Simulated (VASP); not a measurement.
# NaF (Fm-3m) in VASP: further runs

Runs on NaF. Level: r2SCAN. Tasks: relaxation of cell and atoms, single point.

Everything below comes from runs of VASP 6.6.1. Logs are shortened: lines on timing, memory, paths and dates and some standing lists are left out, and cuts for length are marked.

**1. The cell of the first run**

The structure is cubic, space group Fm-3m (No. 225). Conventional cell: a = 4.640 Å, b = 4.640 Å, c = 4.640 Å, α = 90.00°, β = 90.00°, γ = 90.00°. Na (site symmetry m-3m) has 6 F at 2.32 Å within 3.1 Å. F (site symmetry m-3m) has 6 Na at 2.32 Å within 3.1 Å.

**2. Relaxation of cell and atoms, r2SCAN**

POSCAR

```
NaF
1.0
    0.0000000000      2.3200000000      2.3200000000
    2.3200000000      0.0000000000      2.3200000000
    2.3200000000      2.3200000000      0.0000000000
Na F
1 1
Direct
    0.0000000000      0.0000000000      0.0000000000
    0.5000000000      0.5000000000      0.5000000000
```

INCAR.step1

```
SYSTEM = NaF
PREC = Accurate
ENCUT = 660
ISMEAR = 0
SIGMA = 0.02
LREAL = .False.
LASPH = .True.
NELM = 120
GGA = PE
ALGO = Normal
EDIFF = 1E-5
LWAVE = .True.
LCHARG = .False.
GGA_COMPAT = .False.
IBRION = 2
ISIF = 3
EDIFFG = -0.005
NELMIN = 4
NSW = 100
```

INCAR.step2

```
SYSTEM = NaF
PREC = Accurate
ENCUT = 660
EDIFF = 1E-7
ISMEAR = 0
SIGMA = 0.02
LREAL = .False.
LASPH = .True.
NELM = 120
ALGO = Normal
ISIF = 3
LWAVE = .False.
LCHARG = .False.
METAGGA = R2SCAN
LMIXTAU = .True.
IBRION = 2
NSW = 100
EDIFFG = -0.005
ISTART = 1
GGA_COMPAT = .False.
NELMIN = 4
```

KPOINTS

```
Automatic mesh
0
Gamma
  8 8 8
  0 0 0
```

Potentials or basis: VASP PAW PBE potentials, release 64 (Na_sv, F).

Started as:

```console
$ cat potpaw_PBE.64/Na_sv/POTCAR potpaw_PBE.64/F/POTCAR > POTCAR
$ cp INCAR.step1 INCAR
$ mpirun -np 1 vasp_std > vasp.out
$ cp INCAR.step2 INCAR
$ mpirun -np 1 vasp_std > vasp.out
```

OUTCAR:

```text
SYSTEM = NaF
   PREC = Accurate
   ENCUT = 660
   EDIFF = 1E-7
   ISMEAR = 0
   LREAL = .False.
   LASPH = .True.
   NELM = 120
   ISIF = 3
   METAGGA = R2SCAN
   IBRION = 2
   NSW = 100
   EDIFFG = -0.005
   ISTART = 1
   NELMIN = 4

 ion  position               nearest neighbor table
   1  0.000  0.000  0.000-
   2  0.500  0.500  0.500-

  LATTYP: Found a face centered cubic cell.
 ALAT       =     4.6400000000

  Lattice vectors:

 A1 = (   0.0000000000,   2.3200000000,   2.3200000000)
 A2 = (   2.3200000000,   0.0000000000,   2.3200000000)
 A3 = (   2.3200000000,   2.3200000000,   0.0000000000)

Analysis of symmetry for initial positions (statically):
=====================================================================
 Subroutine PRICEL returns:
 Original cell was already a primitive cell.

 Routine SETGRP: Setting up the symmetry group for a
 face centered cubic supercell.

 Subroutine GETGRP returns: Found 48 space group operations
 (whereof 48 operations were pure point group operations)
 out of a pool of 48 trial point group operations.

The static configuration has the point symmetry O_h .

Analysis of symmetry for dynamics (positions and initial velocities):
=====================================================================
 Subroutine PRICEL returns:
 Original cell was already a primitive cell.

 Routine SETGRP: Setting up the symmetry group for a
 face centered cubic supercell.

 Subroutine GETGRP returns: Found 48 space group operations
 (whereof 48 operations were pure point group operations)
 out of a pool of 48 trial point group operations.

The dynamic configuration has the point symmetry O_h .

 Subroutine INISYM returns: Found 48 space group operations
 (whereof 48 operations are pure point group operations),
 and found     1 'primitive' translations

----------------------------------------------------------------------------------------

                                     Primitive cell

  volume of cell :      24.9743

  direct lattice vectors                    reciprocal lattice vectors
     0.000000000  2.320000000  2.320000000    -0.215517241  0.215517241  0.215517241
     2.320000000  0.000000000  2.320000000     0.215517241 -0.215517241  0.215517241
     2.320000000  2.320000000  0.000000000     0.215517241  0.215517241 -0.215517241

  length of vectors
     3.280975465  3.280975465  3.280975465     0.373286812  0.373286812  0.373286812

  position of ions in fractional coordinates (direct lattice)
     0.000000000  0.000000000  0.000000000
     0.500000000  0.500000000  0.500000000

  ion indices of the primitive-cell ions
   primitive index   ion index
                 1           1
                 2           2

----------------------------------------------------------------------------------------

 KPOINTS: Automatic mesh

Automatic generation of k-mesh.
 Grid dimensions read from file:
 generate k-points for:    8    8    8

 Generating k-lattice:

  Cartesian coordinates                     Fractional coordinates (reciprocal lattice)
    -0.026939655  0.026939655  0.026939655     0.125000000  0.000000000  0.000000000
     0.026939655 -0.026939655  0.026939655     0.000000000  0.125000000  0.000000000
     0.026939655  0.026939655 -0.026939655     0.000000000  0.000000000  0.125000000

  Length of vectors
     0.046660851  0.046660851  0.046660851

  Shift w.r.t. Gamma in fractional coordinates (k-lattice)
     0.000000000  0.000000000  0.000000000

 Subroutine IBZKPT returns following result:
 ===========================================

 Found     29 irreducible k-points:

 Following reciprocal coordinates:
            Coordinates               Weight
  0.000000  0.000000  0.000000      1.000000
  0.125000  0.000000  0.000000      8.000000
  0.250000  0.000000  0.000000      8.000000
  0.375000  0.000000  0.000000      8.000000
  0.500000  0.000000  0.000000      4.000000
  0.125000  0.125000  0.000000      6.000000
[... 16 lines left out ...]
  0.500000  0.250000  0.125000     48.000000
 -0.375000  0.250000  0.125000     24.000000
 [... further k-points ...]
   k-points           NKPTS =     29   k-points in BZ     NKDIM =     29   number of bands    NBANDS=     12
   number of dos      NEDOS =    301   number of ions     NIONS =      2
   total plane-waves  NPLWV =  21952
   dimension x,y,z NGX =    28 NGY =   28 NGZ =   28
   dimension x,y,z NGXF=    56 NGYF=   56 NGZF=   56
   ions per type =               1   1
   NGX,Y,Z   is equivalent  to a cutoff of  14.19, 14.19, 14.19 a.u.
   NGXF,Y,Z  is equivalent  to a cutoff of  28.38, 28.38, 28.38 a.u.
 SYSTEM =  NaF
   PREC   = accura    normal or accurate (medium, high low for compatibility)
   ISTART =      1    job   : 0-new  1-cont  2-samecut
   ICHARG =      0    charge: 1-file 2-atom 10-const
   ISPIN  =      1    spin polarized calculation?
   LNONCOLLINEAR =      F non collinear calculations
   LSORBIT =      F    spin-orbit coupling
[... 22 lines left out ...]
     AMIX     =   0.40;   BMIX     =  1.00
     AMIX_MAG =   1.60;   BMIX_MAG =  1.00
  volume/ion in A,a.u.               =      12.49        84.27
  Fermi-wavevector in a.u.,A,eV,Ry     =   1.411292  2.666955 27.099333  1.991745
  Thomas-Fermi vector in A             =   2.533158
   LORBIT       =      0    0 simple, 1 ext, 2 COOP (PROOUT), +10 PAW based schemes
   METAGGA = R2SCAN    functional components
   LHFCALC =     F    Hartree Fock is set to
   AEXX    =    0.0000 exact exchange contribution
   IVDW    =     0    specifies the selected vdW correction
   LEPSILON=     F    determine dielectric tensor
   LRPA    =     F    only Hartree local field effects (RPA)
 conjugate gradient relaxation of ions
 non-spin polarized calculation
 Gauss-broadening in eV      SIGMA  =   0.02
  energy-cutoff  :      660.00
  volume of cell :       24.97
 maximum number of plane-waves:       982
   NGX = 13   NGY = 13   NGZ = 13

--------------------------------------- Ionic step        1  -------------------------------------------

 number of electron      16.0000008 magnetization

 Free energy of the ion-electron system (eV)
  ---------------------------------------------------
  ext. energy  EPLUGINS =         0.00000000
  ---------------------------------------------------
  free energy    TOTEN  =       -12.56508879 eV

  energy without entropy =      -12.56508879  energy(sigma->0) =      -12.56508879

 E-fermi :  -2.1390     XC(G=0):  -9.5306

 val. band max:       -2.3490150605   @ k =   0.0000   0.0000   0.0000
 cond. band min:       4.7568919958   @ k =   0.0000   0.0000   0.0000
 fundamental gap:      7.1059070563
 Fermi energy:        -2.1389729571

 k-point     1 :       0.0000    0.0000    0.0000
  band No.  band energies     occupation
      1     -51.4517      2.00000
      2     -22.6325      2.00000
      3     -21.8246      2.00000
      4     -21.8246      2.00000
      5     -21.8246      2.00000
      6      -2.3490      2.00000
      7      -2.3490      2.00000
      8      -2.3490      2.00000
      9       4.7569      0.00000
     10      17.7003      0.00000
     11      17.7003      0.00000
     12      17.7003      0.00000

 k-point     2 :       0.1250    0.0000    0.0000
  band No.  band energies     occupation
      1     -51.4500      2.00000
      2     -22.7123      2.00000
      3     -21.8266      2.00000
      4     -21.8266      2.00000
      5     -21.7270      2.00000
      6      -2.6296      2.00000
      7      -2.3866      2.00000
      8      -2.3866      2.00000
      9       5.2991      0.00000
     10      15.8147      0.00000
     11      17.9504      0.00000
     12      17.9504      0.00000
[... 388 lines left out ...]
 POSITION                                       TOTAL-FORCE (eV/Angst)
 -----------------------------------------------------------------------------------
      4.53928      2.26964      2.26964         0.000000      0.000000      0.000000
      2.26964      2.26964      2.26964        -0.000000     -0.000000     -0.000000
 -----------------------------------------------------------------------------------
    total drift:                                0.000000      0.000000      0.000000

  FREE ENERGIE OF THE ION-ELECTRON SYSTEM (eV)
  ---------------------------------------------------
  free  energy   TOTEN  =       -12.5955037570 eV

  energy  without entropy=      -12.5955037570  energy(sigma->0) =      -12.59550376

--------------------------------------- Ionic step        3  -------------------------------------------

 number of electron      16.0000009 magnetization

 Free energy of the ion-electron system (eV)
  ---------------------------------------------------
  ext. energy  EPLUGINS =         0.00000000
  ---------------------------------------------------
  free energy    TOTEN  =       -12.59554421 eV

  energy without entropy =      -12.59554421  energy(sigma->0) =      -12.59554421

 E-fermi :  -1.9290     XC(G=0):  -9.8935

 val. band max:       -2.0221401373   @ k =   0.0000   0.0000   0.0000
 cond. band min:       5.4859632962   @ k =   0.0000   0.0000   0.0000
 fundamental gap:      7.5081034335
 Fermi energy:        -1.9290136645

 k-point     1 :       0.0000    0.0000    0.0000
  band No.  band energies     occupation
      1     -50.9290      2.00000
      2     -22.4207      2.00000
      3     -21.2992      2.00000
      4     -21.2992      2.00000
      5     -21.2992      2.00000
      6      -2.0221      2.00000
      7      -2.0221      2.00000
      8      -2.0221      2.00000
      9       5.4860      0.00000
     10      18.5420      0.00000
     11      18.5420      0.00000
     12      18.5420      0.00000

 k-point     2 :       0.1250    0.0000    0.0000
  band No.  band energies     occupation
      1     -50.9266      2.00000
      2     -22.4955      2.00000
      3     -21.3013      2.00000
      4     -21.3012      2.00000
      5     -21.2031      2.00000
      6      -2.3298      2.00000
      7      -2.0653      2.00000
      8      -2.0653      2.00000
      9       6.0551      0.00000
     10      16.6250      0.00000
     11      18.8220      0.00000
     12      18.8220      0.00000
[... 352 lines left out ...]
 POSITION                                       TOTAL-FORCE (eV/Angst)
 -----------------------------------------------------------------------------------
      0.00000      0.00000      0.00000         0.000000      0.000000      0.000000
      2.26751      2.26751      2.26751        -0.000000     -0.000000     -0.000000
 -----------------------------------------------------------------------------------
    total drift:                                0.000000      0.000000      0.000000

  FREE ENERGIE OF THE ION-ELECTRON SYSTEM (eV)
  ---------------------------------------------------
  free  energy   TOTEN  =       -12.5955442081 eV

  energy  without entropy=      -12.5955442081  energy(sigma->0) =      -12.59554421

 reached required accuracy - stopping structural energy minimisation
```

Run time: 91 s. Hardware: 1 thread of Intel Xeon Platinum 8488C (Sapphire Rapids), shared host; peak memory 0.16 GiB.

No test shows these settings to be converged.

Results:

| Quantity | Value |
| --- | --- |
| Free energy | -12.5955 eV |
| Relaxed volume | 11.66 Å³/atom |
| Relaxed cell | a = 3.207 Å, b = 3.207 Å, c = 3.207 Å, α = 60.00°, β = 60.00°, γ = 60.00° |
| Space group after relaxing (to 0.1 Å) | Fm-3m (No. 225) |
| Energy gained by relaxing | 15.2 meV/atom |
| Ionic steps | 3 |
| Band gap on the k mesh | 7.51 eV |

Caveat: the cutoff is under 1.25 times the usual one of these potentials, so pressure, stress and relaxed cells hold a basis-set (Pulay) error; the PAW data sets were made with another functional, which shifts forces and pressure a little.

**3. Single point, r2SCAN**

This run uses another cell than the first one, of 12.12 Å³/atom.

POSCAR

```
NaF
1.0
    0.0000000000      2.2970684080      2.2970684080
    2.2970684080      0.0000000000      2.2970684080
    2.2970684080      2.2970684080      0.0000000000
Na F
1 1
Direct
    0.0000000000      0.0000000000      0.0000000000
    0.5000000000      0.5000000000      0.5000000000
```

INCAR.step1

```
ALGO = Normal
EDIFF = 1E-4
ENCUT = 520
GGA = PE
ISMEAR = 0
LASPH = True
LCHARG = False
LREAL = False
LWAVE = True
NBANDS = 14
NELM = 80
PREC = Accurate
SIGMA = 0.02
```

INCAR.step2

```
ALGO = Normal
EDIFF = 1E-7
ENCUT = 520
ISIF = 2
ISMEAR = 0
ISTART = 1
LASPH = True
LCHARG = True
LELF = True
LMIXTAU = True
LREAL = False
LVHAR = True
LWAVE = False
METAGGA = R2SCAN
NBANDS = 14
NELM = 80
PREC = Accurate
SIGMA = 0.02
```

KPOINTS

```
k-points
0
Gamma
  8 8 8
```

Potentials or basis: VASP PAW PBE potentials, release 64 (Na_pv, F).

Started as:

```console
$ cat potpaw_PBE.64/Na_pv/POTCAR potpaw_PBE.64/F/POTCAR > POTCAR
$ cp INCAR.step1 INCAR
$ mpirun -np 1 vasp_std > vasp.out
$ cp INCAR.step2 INCAR
$ mpirun -np 1 vasp_std > vasp.out
```

Run time: 52 s. Hardware: 1 thread of AMD EPYC 7R43 (Zen 3), shared host; peak memory 0.1 GiB.

The run converged. Its results:

```
Free energy            : -12.6030 eV
Pressure               : -0.9 GPa
Band gap on the k mesh : 7.32 eV
```

Levels at points of the mesh, in eV from the valence-band top:
```csv
k point,band 5,band 6,band 7,band 8,band 9,band 10
"(0.00, 0.00, 0.00)",0.00,0.00,0.00,7.32,19.97,19.97
"(0.50, 0.00, 0.00)",-1.61,-0.28,-0.28,11.80,13.64,21.71
"(0.50, 0.50, 0.00)",-1.30,-0.42,-0.42,14.01,14.29,15.11
```

Caveat: the PAW data sets were made with another functional, which shifts forces and pressure a little. r2SCAN opens gaps a little over a GGA but as a rule still falls short of measured ones.

**4. Single point, r2SCAN**

This run uses another cell than the first one, of 12.12 Å³/atom.

POSCAR

```
NaF
1.0
    0.0000000000      2.2971262883      2.2971262883
    2.2971262883      0.0000000000      2.2971262883
    2.2971262883      2.2971262883      0.0000000000
Na F
1 1
Direct
    0.0000000000      0.0000000000      0.0000000000
    0.5000000000      0.5000000000      0.5000000000
```

INCAR.step1

```
ALGO     = Normal         # electronic algorithm
EDIFF    = 1E-4           # SCF threshold, eV
ENCUT    = 520            # plane-wave cutoff, eV
GGA      = PE             # functional
ISMEAR   = 0              # smearing method
LASPH    = True           # aspherical terms in the spheres
LCHARG   = False          # write CHGCAR
LREAL    = False          # projectors in reciprocal space
LWAVE    = True           # write WAVECAR
NBANDS   = 14             # bands
NELM     = 100            # most SCF steps
PREC     = Accurate       # precision mode
SIGMA    = 0.01           # smearing width, eV
```

INCAR.step2

```
ALGO     = Normal         # electronic algorithm
EDIFF    = 1E-7           # SCF threshold, eV
ENCUT    = 520            # plane-wave cutoff, eV
ISIF     = 2              # what is computed and relaxed
ISMEAR   = 0              # smearing method
ISTART   = 1            
LASPH    = True           # aspherical terms in the spheres
LCHARG   = False          # write CHGCAR
LMIXTAU  = True         
LREAL    = False          # projectors in reciprocal space
LWAVE    = False          # write WAVECAR
METAGGA  = R2SCAN         # meta-GGA
NBANDS   = 14             # bands
NELM     = 100            # most SCF steps
PREC     = Accurate       # precision mode
SIGMA    = 0.01           # smearing width, eV
```

KPOINTS is that of step 3.

Started as:

```console
$ cat potpaw_PBE.64/Na_pv/POTCAR potpaw_PBE.64/F/POTCAR > POTCAR
$ cp INCAR.step1 INCAR
$ mpirun -np 1 vasp_std > vasp.out
$ cp INCAR.step2 INCAR
$ mpirun -np 1 vasp_std > vasp.out
```

It took 49 s on 1 thread of AMD EPYC 7R43 (Zen 3), shared host; peak memory 0.1 GiB.

It converged, with:

- Free energy: -12.6030 eV
- Pressure: -0.9 GPa
- Band gap on the k mesh: 7.32 eV

Levels at points of the mesh, in eV from the valence-band top:
| k point | band 4 | band 5 | band 6 | band 7 | band 8 | band 9 | band 10 | band 11 |
| --- | --- | --- | --- | --- | --- | --- | --- | --- |
| (0.00, 0.00, 0.00) | -19.42 | 0.00 | 0.00 | 0.00 | 7.32 | 19.97 | 19.97 | 19.97 |
| (0.50, 0.00, 0.00) | -18.90 | -1.61 | -0.28 | -0.28 | 11.80 | 13.64 | 21.70 | 21.71 |
| (0.50, 0.50, 0.00) | -19.48 | -1.30 | -0.41 | -0.41 | 14.01 | 14.29 | 15.11 | 21.46 |

Caveat: the PAW data sets were made with another functional, which shifts forces and pressure a little.

**5. Relaxation of cell and atoms, r2SCAN**

This run uses another cell than the first one, of 12.12 Å³/atom.

POSCAR

```
NaF
1.0
    0.0000000000      2.2970684080      2.2970684080
    2.2970684080      0.0000000000      2.2970684080
    2.2970684080      2.2970684080      0.0000000000
Na F
1 1
Direct
    0.0000000000      0.0000000000      0.0000000000
    0.5000000000      0.5000000000      0.5000000000
```

INCAR.step1

```
SYSTEM = NaF
PREC = Accurate
ENCUT = 600
ISMEAR = 0
SIGMA = 0.01
LREAL = .FALSE.
LASPH = .TRUE.
NELM = 100
GGA = PE
ALGO = Normal
EDIFF = 1E-4
LWAVE = .TRUE.
LCHARG = .FALSE.
```

INCAR.step2

```
SYSTEM = NaF
PREC = Accurate
ENCUT = 600
EDIFF = 1E-7
ISMEAR = 0
SIGMA = 0.01
LREAL = .FALSE.
LASPH = .TRUE.
NELM = 100
ALGO = Normal
ISIF = 3
LWAVE = .FALSE.
LCHARG = .FALSE.
METAGGA = R2SCAN
LMIXTAU = .TRUE.
IBRION = 2
NSW = 80
EDIFFG = -0.001
ISTART = 1
```

KPOINTS

```
Automatic mesh
0
G
  8 8 8
  0 0 0
```

Started as:

```console
$ cat potpaw_PBE.64/Na_pv/POTCAR potpaw_PBE.64/F/POTCAR > POTCAR
$ cp INCAR.step1 INCAR
$ mpirun -np 1 vasp_std > vasp.out
$ cp INCAR.step2 INCAR
$ mpirun -np 1 vasp_std > vasp.out
```

It took 3.6 min on 1 thread of AMD EPYC 7R43 (Zen 3), shared host; peak memory 0.12 GiB.

The run converged. Its results:

```yaml
Free_energy: -12.6072 eV
Relaxed_volume: 11.95 Å³/atom
Relaxed_cell: a = 3.234 Å, b = 3.234 Å, c = 3.234 Å, α = 60.00°, β = 60.00°, γ = 60.00°
Space_group_after_relaxing_to_0.1_Å: Fm-3m (No. 225)
Energy_gained_by_relaxing: 0.5 meV/atom
Ionic_steps: 4
Pressure_after_relaxing: 0.0 GPa
Band_gap_on_the_k_mesh: 7.40 eV
```

Step by step:
| step | energy change (eV) | largest force (eV/Å) | pressure (GPa) | volume (Å³) |
| --- | --- | --- | --- | --- |
| 1 | 0.0000 | 0.0000 | -0.75 | 24.24 |
| 2 | -0.0008 | 0.0000 | -0.31 | 24.04 |
| 3 | -0.0009 | 0.0000 | -0.21 | 24.00 |
| 4 | -0.0011 | 0.0000 | 0.00 | 23.91 |

Final structure:
```cif
data_structure
_symmetry_space_group_name_H-M 'P 1'
_symmetry_Int_Tables_number 1
_cell_length_a 3.2336
_cell_length_b 3.2336
_cell_length_c 3.2336
_cell_angle_alpha 60.000
_cell_angle_beta 60.000
_cell_angle_gamma 60.000
_cell_volume 23.91
loop_
_atom_site_label
_atom_site_type_symbol
_atom_site_fract_x
_atom_site_fract_y
_atom_site_fract_z
_atom_site_occupancy
Na1 Na 0.00000 0.00000 0.00000 1
F1 F 0.50000 0.50000 0.50000 1
```

Levels at points of the mesh, in eV from the valence-band top:
```csv
k point,band 4,band 5,band 6,band 7,band 8,band 9,band 10,band 11
"(0.00, 0.00, 0.00)",-19.38,0.00,0.00,0.00,7.40,20.07,20.07,20.07
"(0.50, 0.00, 0.00)",-18.85,-1.64,-0.29,-0.29,11.89,13.76,21.86,21.86
"(0.50, 0.50, 0.00)",-19.43,-1.32,-0.42,-0.42,14.06,14.41,15.26,21.65
```

Caveat: the PAW data sets were made with another functional, which shifts forces and pressure a little.

**6. Summary**

```tsv
task	cell	cutoff (eV)	smearing	gap on the mesh (eV)	pressure (GPa)
single point	a = 3.249 Å, angles 60.0°, 2 atoms	520	gaussian 0.02 eV	7.32	-0.9
single point	a = 3.249 Å, angles 60.0°, 2 atoms	520	gaussian 0.01 eV	7.32	-0.9
relaxation of cell and atoms	relaxed from a = 3.249 Å, angles 60.0°, 2 atoms	600	gaussian 0.01 eV	7.40	0.0
```

Alike in all rows: level r2SCAN; potentials or basis VASP PAW PBE potentials, release 64 (Na_pv, F); no spin polarisation; k mesh 8 × 8 × 8.

Caveats: the PAW data sets were made with another functional, which shifts forces and pressure a little.

Absolute energies hang on the potentials; compare differences alone.

Refining the calculation:

A setting needs another look in one of the VASP runs behind these results (NaF, r2SCAN, 8×8×8 mesh, Na_sv). ENCUT = 660 eV leaves little margin over the default cutoff (ENMAX) of the Na_sv potential. An incomplete basis shows most in the stress, where it acts as a false pressure (Pulay stress), and so also in a relaxed cell. The usual choice for stresses is about 1.3 times the largest ENMAX.

The run was repeated with this line in the INCAR, all else as before:

```
ENCUT = 840
```

|  | first run | second run |
| --- | --- | --- |
| relaxed volume per atom (Å³) | 11.66 | 12.07 |
| relaxed length of the first cell vector (Å) | 3.207 | 3.244 |
| gap on the k mesh (eV) | 7.51 | 7.31 |

With the change the relaxed volume per atom grows by 0.41 Å³ (3.5 %) and the gap falls by 0.20 eV. As far as this setting goes, the second run's values are the better ones. The other settings and the input cell are as before, and weren't tested.

Both runs used VASP 6.6.1, the later one in a build with local bug fixes that don't change this comparison. The second took 162 s on one core of an Intel Xeon Platinum 8375C, on a shared host.
